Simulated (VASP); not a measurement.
# Mg8H in VASP: notebook, part 3 of 3

VASP 6.6.1. The steps go on from the part before.

## 5. Relaxation of cell and atoms, PBE

This run uses another cell than the first one, of 20.40 Å³/atom, 0.977 times its volume.

INCAR reads:

```
SYSTEM = Mg8H
PREC = Accurate ; ENCUT = 600
EDIFF = 1E-6 ; ISMEAR = 0
SIGMA = 0.1 ; LREAL = .False.
LASPH = .True. ; NELM = 60
ALGO = Normal ; ISIF = 3
LWAVE = .False. ; LCHARG = .False.
GGA = PE ; IBRION = 2
NSW = 90 ; EDIFFG = -0.0325
```

KPOINTS reads:

```
Automatic mesh
0
Gamma
  4 4 4
  0 0 0
```

POSCAR reads:

```
Mg8H
1.0
   -3.6145662947      3.6145662947      3.5136802483
    3.6145662947     -3.6145662947      3.5136802483
    3.6145662947      3.6145662947     -3.5136802483
Mg H
8 1
Direct
    0.0000000000      0.0000000000      0.0000000000
    0.0000000000      0.0000000000      0.5000000000
    0.0000000000      0.5000000000      0.0000000000
    0.0000000000      0.5000000000      0.5000000000
    0.5000000000      0.0000000000      0.0000000000
    0.5000000000      0.0000000000      0.5000000000
    0.5000000000      0.5000000000      0.0000000000
    0.5000000000      0.5000000000      0.5000000000
    0.1250000000      0.2500000000      0.3750000000
```

The run is started by

```console
$ cat potpaw_PBE.64/Mg/POTCAR potpaw_PBE.64/H/POTCAR > POTCAR
$ mpirun -np 1 vasp_std > vasp.out
```

Run time: 9.7 min. Hardware: 1 thread of Intel Xeon 6975P-C (Granite Rapids), shared host; peak memory 0.38 GiB.

It converged, with:

```yaml
Free_energy: -15.2135 eV
Relaxed_volume: 20.76 Å³/atom
Relaxed_cell: a = 6.273 Å, b = 6.273 Å, c = 6.273 Å, α = 105.72°, β = 105.10°, γ = 117.94°
Space_group_after_relaxing_to_0.05_Å: Imm2 (No. 44)
Energy_gained_by_relaxing: 27.9 meV/atom
Ionic_steps: 31
Pressure_after_relaxing: 0.1 GPa
Largest_force_after_relaxing: 0.012 eV/Å
```

Forces in eV/Å, atoms in the order of the input:
```
Mg   0.009  0.008  0.000
Mg   0.000 -0.010  0.000
Mg   0.000  0.005 -0.007
Mg  -0.009  0.008  0.000
Mg   0.000  0.005  0.007
Mg   0.008 -0.004  0.000
Mg  -0.008 -0.004  0.000
Mg   0.000 -0.010  0.000
H    0.000  0.001  0.000
```

The path:
```
step  energy change (eV)  largest force (eV/Å)  pressure (GPa)  volume (Å³)
   1              0.0000                0.1959            0.48       183.63
   2             -0.0169                0.1177            0.13       185.27
   3             -0.0296                0.0679           -0.54       188.68
   4             -0.0419                0.0995           -0.26       187.39
   5             -0.0460                0.1311            0.00       186.22
   6             -0.0508                0.0912            0.05       186.03
   7             -0.0546                0.0800            0.18       185.64
   8             -0.0587                0.0780           -0.02       186.71
   9             -0.0629                0.1026           -0.57       189.74
  10             -0.0643                0.1046           -0.57       189.79
  11             -0.0686                0.1102           -0.60       189.93
  12             -0.0771                0.1207           -0.64       190.22
  13             -0.0936                0.1373           -0.71       190.78
  14             -0.1163                0.1481           -0.82       191.91
  15             -0.1406                0.1279           -0.03       187.74
  16             -0.1424                0.1248            0.26       186.34
  17             -0.1507                0.0870            0.19       186.71
  18             -0.1561                0.1361            0.05       187.59
  19             -0.1567                0.1038            0.08       187.37
  20             -0.1682                0.1282           -0.08       188.32
  21             -0.1830                0.1779           -0.42       190.22
  22             -0.1910                0.1764           -0.33       189.74
  23             -0.2035                0.1768           -0.06       188.25
  24             -0.2148                0.1472            0.01       187.76
  25             -0.2305                0.1244            0.26       186.32
  26             -0.2360                0.1194           -0.01       187.63
  27             -0.2384                0.1128           -0.35       189.37
  28             -0.2424                0.0894           -0.27       188.95
  29             -0.2476                0.0798           -0.02       187.67
  30             -0.2500                0.0497            0.03       187.36
  31             -0.2514                0.0121            0.12       186.87
```

Final structure:
```yaml
crystal:
  lattice:
    - [-3.78758, 3.81453, 3.23355]
    - [3.78758, -3.81453, 3.23355]
    - [3.78758, 3.81453, -3.23355]
  atoms:
    - { symbol: Mg, position: [0.98877, 0.04104, 0.02981] }
    - { symbol: Mg, position: [0.04009, 0.99569, 0.54440] }
    - { symbol: Mg, position: [0.95671, 0.50333, 0.95338] }
    - { symbol: Mg, position: [0.98877, 0.45896, 0.44773] }
    - { symbol: Mg, position: [0.45005, 0.99667, 0.95338] }
    - { symbol: Mg, position: [0.50041, 0.95549, 0.45590] }
    - { symbol: Mg, position: [0.50041, 0.54451, 0.04493] }
    - { symbol: Mg, position: [0.54871, 0.50431, 0.54440] }
    - { symbol: H, position: [0.15108, 0.25000, 0.40108] }
```

Levels at points of the mesh, in eV from the Fermi level:
```
           k point  band 5  band 6  band 7  band 8  band 9  band 10  band 11  band 12
(0.00, 0.00, 0.00)   -1.77   -1.64   -1.33   -1.19   -1.12    -0.84    -0.73    -0.49
(0.50, 0.00, 0.00)   -2.82   -2.75   -1.27   -0.53    0.60     1.45     1.67     1.83
(0.50, 0.00, 0.50)   -2.97   -2.83   -1.12   -0.46    0.72     1.42     1.65     1.91
(0.50, 0.50, 0.00)   -2.19   -2.16   -1.38   -0.86   -0.54    -0.41     1.44     2.30
(0.50, 0.50, 0.50)   -3.75   -3.44   -0.75    0.96    0.99     1.15     1.51     1.57
```

Caveat: the bands computed are all filled at some k points, so no gap is given.

## 6. Overview

```csv
task,cell,k mesh,cutoff (eV),gap on the mesh (eV),pressure (GPa),largest force (eV/Å)
single point,"a = 6.255 Å, angles 111.0, 111.0, 106.4°, 9 atoms",4 × 4 × 4,520,none,-0.1,0.01
single point,"a = 6.405 Å, angles 119.1, 119.1, 91.6°, 9 atoms",6 × 6 × 6,520,none,-0.2,-
relaxation of cell and atoms,"relaxed from a = 6.203 Å, angles 108.7, 108.7, 111.0°, 9 atoms",4 × 4 × 4,600,-,0.1,0.01
```

Alike in all rows: level PBE; potentials or basis VASP PAW PBE potentials, release 64 (Mg, H); no spin polarisation; smearing gaussian 0.1 eV.

Caveats: the bands computed are all filled at some k points, so no gap is given (some runs).

Absolute energies hang on the potentials; compare differences alone.

A closer look at the VASP input:

There is a warning in the output of one of the VASP runs behind these results (Mg8H, PBE, 4×4×4 mesh):

```
Your highest band is occupied at some k-points! Unless you are
performing a calculation for an insulator or semiconductor, without
unoccupied bands, you have included TOO FEW BANDS!! Please increase
the parameter NBANDS in file INCAR to ensure that the highest band
is unoccupied at all k-points. It is always recommended to include
a few unoccupied bands to accelerate the convergence of
molecular-dynamics runs (even for insulators or semiconductors),
since the presence of unoccupied bands improves wavefunction
prediction and helps to suppress 'band-crossings'.
```

With 13 bands the highest one wasn't always empty. A run without an empty band can't tell whether further states should be occupied, and if they should, its results are off.

So the calculation was run again with this line in the INCAR, all else as before:

```
NBANDS = 19
```

The warning no longer appears.

|  | first run | second run |
| --- | --- | --- |
| energy per atom, σ → 0 (eV) | -1.6895 | -1.6895 |
| relaxed volume per atom (Å³) | 20.76 | 20.82 |
| relaxed length of the first cell vector (Å) | 6.273 | 6.279 |

Here the values hardly move, which could only be known by checking.

Both runs used VASP 6.6.1, the later one in a build with local bug fixes. The second took 12 min on one core of an Intel Xeon 6975P-C, on a shared host.
